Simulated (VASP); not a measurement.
# Cr (P6_3/mmc) in VASP: notebook, part 2 of 2

VASP 6.6.1.

### 6 Relaxation of cell and atoms, r2SCAN

POSCAR

```
Cr
1.0
    2.5840033398      0.0000000000      0.0000000000
   -1.2920016699      2.2378125357      0.0000000000
    0.0000000000      0.0000000000      8.1791223164
Cr
4
Direct
    0.3333333333      0.6666666667      0.3778277944
    0.6666666667      0.3333333333      0.8778277944
    0.6666666667      0.3333333333      0.6221722056
    0.3333333333      0.6666666667      0.1221722056
```

INCAR.step1

```
PREC = Accurate ; ENCUT = 600
ISMEAR = 0 ; SIGMA = 0.1
LREAL = F ; LASPH = T
NELM = 100 ; GGA = PE
ALGO = Normal ; EDIFF = 1E-4
LWAVE = T ; LCHARG = F
```

INCAR.step2

```
PREC = Accurate ; ENCUT = 600
EDIFF = 1E-7 ; ISMEAR = 0
SIGMA = 0.1 ; LREAL = F
LASPH = T ; NELM = 100
ALGO = Normal ; ISIF = 3
LWAVE = F ; LCHARG = F
METAGGA = R2SCAN ; LMIXTAU = T
IBRION = 2 ; NSW = 90
EDIFFG = -0.04 ; ISTART = 1
```

KPOINTS

```
regular mesh
0
Gamma
  9 9 2
```

Potentials or basis: VASP PAW PBE potentials, release 64 (Cr_pv).

Started as:

```bash
cat potpaw_PBE.64/Cr_pv/POTCAR > POTCAR
cp INCAR.step1 INCAR
mpirun -np 1 vasp_std > vasp.out
cp INCAR.step2 INCAR
mpirun -np 1 vasp_std > vasp.out
```

OUTCAR:

```text
PREC = Accurate
   ENCUT = 600
   EDIFF = 1E-7
   ISMEAR = 0
   LREAL = F
   LASPH = T
   NELM = 100
   ISIF = 3
   METAGGA = R2SCAN
   IBRION = 2
   NSW = 90
   EDIFFG = -0.04
   ISTART = 1

 ion  position               nearest neighbor table
   1  0.333  0.667  0.378-   4 2.09   3 2.49   3 2.49   3 2.49
   2  0.667  0.333  0.878-   3 2.09   4 2.49   4 2.49   4 2.49
   3  0.667  0.333  0.622-   2 2.09   1 2.49   1 2.49   1 2.49
   4  0.333  0.667  0.122-   1 2.09   2 2.49   2 2.49   2 2.49

  LATTYP: Found a hexagonal cell.
 ALAT       =     2.5840033398
 C/A-ratio  =     3.1652909230

  Lattice vectors:

[... 189 lines left out ...]
  FORCE on cell =-STRESS in cart. coord.  units (eV):
  Direction    XX          YY          ZZ          XY          YZ          ZX
  --------------------------------------------------------------------------------------
  -------------------------------------------------------------------------------------
  Total        0.2002008      0.2002008      0.8787222      0.0000000      0.0000000      0.0000000
  in kB        6.7819230      6.7819230     29.7672478      0.0000000      0.0000000      0.0000000
  external PRESSURE =      14.4436979 kB  Pullay stress =       0.0000000 kB
[... 101 lines left out ...]
--------------------------------------- Ionic step        4  -------------------------------------------

 number of electron      48.0000007 magnetization

 Free energy of the ion-electron system (eV)
  ---------------------------------------------------
  ext. energy  EPLUGINS =         0.00000000
  ---------------------------------------------------
  free energy    TOTEN  =       -56.27610933 eV

  energy without entropy =      -56.24726354  energy(sigma->0) =      -56.26168644

 E-fermi :  10.5914     XC(G=0): -14.6849

 val. band max:       10.5514917541   @ k =   0.2222   0.0000   0.5000
 cond. band min:      10.6111556536   @ k =   0.1111  -0.0000   0.0000
 fundamental gap:      0.0596638995
 Fermi energy:        10.5914172239

 k-point     1 :       0.0000    0.0000    0.0000
  band No.  band energies     occupation
      1     -34.8977      2.00000
      2     -34.3862      2.00000
      3     -33.7519      2.00000
      4     -33.6907      2.00000
      5     -33.6907      2.00000
      6     -33.6123      2.00000
[... 764 lines left out ...]
  FREE ENERGIE OF THE ION-ELECTRON SYSTEM (eV)
  ---------------------------------------------------
  free  energy   TOTEN  =       -56.2761093347 eV

  energy  without entropy=      -56.2472635357  energy(sigma->0) =      -56.26168644

 reached required accuracy - stopping structural energy minimisation
```

OUTCAR.step1:

```text
PREC = Accurate
   ENCUT = 600
   ISMEAR = 0
   LREAL = F
[... 973 lines left out ...]
     -0.00000      1.49188      3.09030        -0.000000      0.000000      0.046491
      1.29200      0.74594      7.17986         0.000000     -0.000000      0.046491
      1.29200      0.74594      5.08882         0.000000      0.000000     -0.046491
     -0.00000      1.49188      0.99926        -0.000000      0.000000     -0.046491
 -----------------------------------------------------------------------------------
    total drift:                                0.000000     -0.000000      0.000000

  FREE ENERGIE OF THE ION-ELECTRON SYSTEM (eV)
  ---------------------------------------------------
  free  energy   TOTEN  =       -35.4479650812 eV

  energy  without entropy=      -35.4191018735  energy(sigma->0) =      -35.43353348
```

OSZICAR.step1:

```text
N       E                     dE             d eps       ncg     rms          rms(c)
DAV:   1     0.656095696192E+03    0.65610E+03   -0.30361E+04  1344   0.239E+03
DAV:   2    -0.875248071597E+00   -0.65697E+03   -0.64538E+03  1344   0.673E+02
DAV:   3    -0.389633379789E+02   -0.38088E+02   -0.36550E+02  1884   0.168E+02
DAV:   4    -0.401456891478E+02   -0.11824E+01   -0.11391E+01  1728   0.271E+01
DAV:   5    -0.401816097487E+02   -0.35921E-01   -0.32186E-01  1816   0.405E+00    0.234E+01
DAV:   6    -0.355070936605E+02    0.46745E+01   -0.27303E+01  1428   0.507E+01    0.261E+00
DAV:   7    -0.354769757096E+02    0.30118E-01   -0.47931E-01  1660   0.604E+00    0.155E+00
DAV:   8    -0.354485598683E+02    0.28416E-01   -0.45383E-02  1816   0.204E+00    0.346E-01
DAV:   9    -0.354480441247E+02    0.51574E-03   -0.87002E-03  1608   0.811E-01    0.136E-01
DAV:  10    -0.354479650812E+02    0.79044E-04   -0.98048E-04  1552   0.273E-01
   1 F= -.35447965E+02 E0= -.35433533E+02  d E =-.288632E-01
```

Wall time 6.2 min (1 thread of Intel Xeon 6975P-C (Granite Rapids), shared host); peak memory 0.22 GiB.

What came out:

| Property | Result |
| --- | --- |
| Free energy | -56.2761 eV |
| Relaxed volume | 11.88 Å³/atom |
| Relaxed cell | a = 2.581 Å, b = 2.581 Å, c = 8.239 Å, α = 90.00°, β = 90.00°, γ = 120.00° |
| Space group after relaxing (to 0.1 Å) | P6_3/mmc (No. 194) |
| Energy gained by relaxing | 1.0 meV/atom |
| Ionic steps | 4 |
| Pressure after relaxing | 0.1 GPa |
| Largest force after relaxing | 0.021 eV/Å |

Forces in eV/Å, atoms in the order of the input:
```
Cr   0.000  0.000 -0.021
Cr   0.000  0.000 -0.021
Cr   0.000  0.000  0.021
Cr   0.000  0.000  0.021
```

Step by step:
```
step  energy change (eV)  largest force (eV/Å)  pressure (GPa)  volume (Å³)
   1              0.0000                0.1082            1.44        47.30
   2             -0.0004                0.0246           -2.30        48.03
   3             -0.0032                0.0352           -0.51        47.67
   4             -0.0039                0.0208            0.10        47.53
```

Final structure:
```
Cr
1.0
     2.58094    0.00000    0.00000
    -1.29047    2.23516    0.00000
     0.00000    0.00000    8.23871
Cr
4
Direct
  0.33333 0.66667 0.37843
  0.66667 0.33333 0.87843
  0.66667 0.33333 0.62157
  0.33333 0.66667 0.12157
```

Levels at points of the mesh, in eV from the Fermi level:
```
           k point  band 20  band 21  band 22  band 23  band 24  band 25  band 26  band 27  band 28
(0.00, 0.00, 0.00)    -0.77    -0.76    -0.76    -0.22    -0.22    -0.04    -0.04     0.33     0.46
(0.00, 0.00, 0.50)    -0.65    -0.65    -0.65    -0.34    -0.34    -0.34    -0.34     0.19     0.19
```

Caveat: the k points lie up to 0.38 Å⁻¹ apart in the final cell; the highest band isn't always empty, so the run may have too few bands; the PAW data sets were made with another functional, which shifts forces and pressure a little; the run has no spin polarisation. Spin polarisation is off, so any magnetic state and its effect on volume and gap are missing.

### 7 Summary

| task | spin | cell | k mesh | cutoff (eV) | gap on the mesh (eV) | pressure (GPa) | largest force (eV/Å) |
| --- | --- | --- | --- | --- | --- | --- | --- |
| single point | off | a = 2.594, b = 2.594, c = 8.125 Å, angles 90.0, 90.0, 120.0°, 4 atoms, atomic positions A | 21 × 21 × 6 | 520 | none | 1.4 | 0.25 |
| single point | off | a = 2.585, b = 2.585, c = 8.183 Å, angles 90.0, 90.0, 120.0°, 4 atoms, atomic positions A | 9 × 9 × 2 | 520 | none | 1.2 | 0.19 |
| single point | collinear | a = 2.584, b = 2.584, c = 8.179 Å, angles 90.0, 90.0, 120.0°, 4 atoms, atomic positions B | 6 × 6 × 4 | 520 | none | 1.1 | 0.17 |
| relaxation of cell and atoms | off | relaxed from a = 2.584, b = 2.584, c = 8.179 Å, angles 90.0, 90.0, 120.0°, 4 atoms, atomic positions B | 9 × 9 × 2 | 600 | - | 0.1 | 0.02 |

Alike in all rows: level r2SCAN; potentials or basis VASP PAW PBE potentials, release 64 (Cr_pv); smearing gaussian 0.1 eV.

Caveats: some runs use coarse meshes; the PAW data sets were made with another functional, which shifts forces and pressure a little; the highest band isn't always empty, so the run may have too few bands (at least some runs).

Absolute energies hang on the potentials; compare differences alone.

A second look at the settings:

There is a warning in the output of one of the VASP runs behind these results (Cr, r2SCAN, 9×9×2 mesh):

```
Your highest band is occupied at some k-points! Unless you are
performing a calculation for an insulator or semiconductor, without
unoccupied bands, you have included TOO FEW BANDS!! Please increase
the parameter NBANDS in file INCAR to ensure that the highest band
is unoccupied at all k-points. It is always recommended to include
a few unoccupied bands to accelerate the convergence of
molecular-dynamics runs (even for insulators or semiconductors),
since the presence of unoccupied bands improves wavefunction
prediction and helps to suppress 'band-crossings'.
```

With 28 bands the highest one wasn't always empty. A run without an empty band can't tell whether further states should be occupied, and if they should, its results are off.

The run was repeated with this line in the INCAR, and nothing else changed:

```
NBANDS = 40
```

The warning no longer appears.

|  | first run | second run |
| --- | --- | --- |
| energy per atom, σ → 0 (eV) | -14.0654 | -14.0654 |
| relaxed volume per atom (Å³) | 11.88 | 11.88 |
| relaxed length of the first cell vector (Å) | 2.581 | 2.581 |
| relaxed length of the third cell vector (Å) | 8.239 | 8.239 |

Here the values hardly move, which could only be known by checking.

Both runs used VASP 6.6.1, the later one in a build with local bug fixes. The second took 8.0 min on one core of an Intel Xeon 6975P-C, on a shared host.
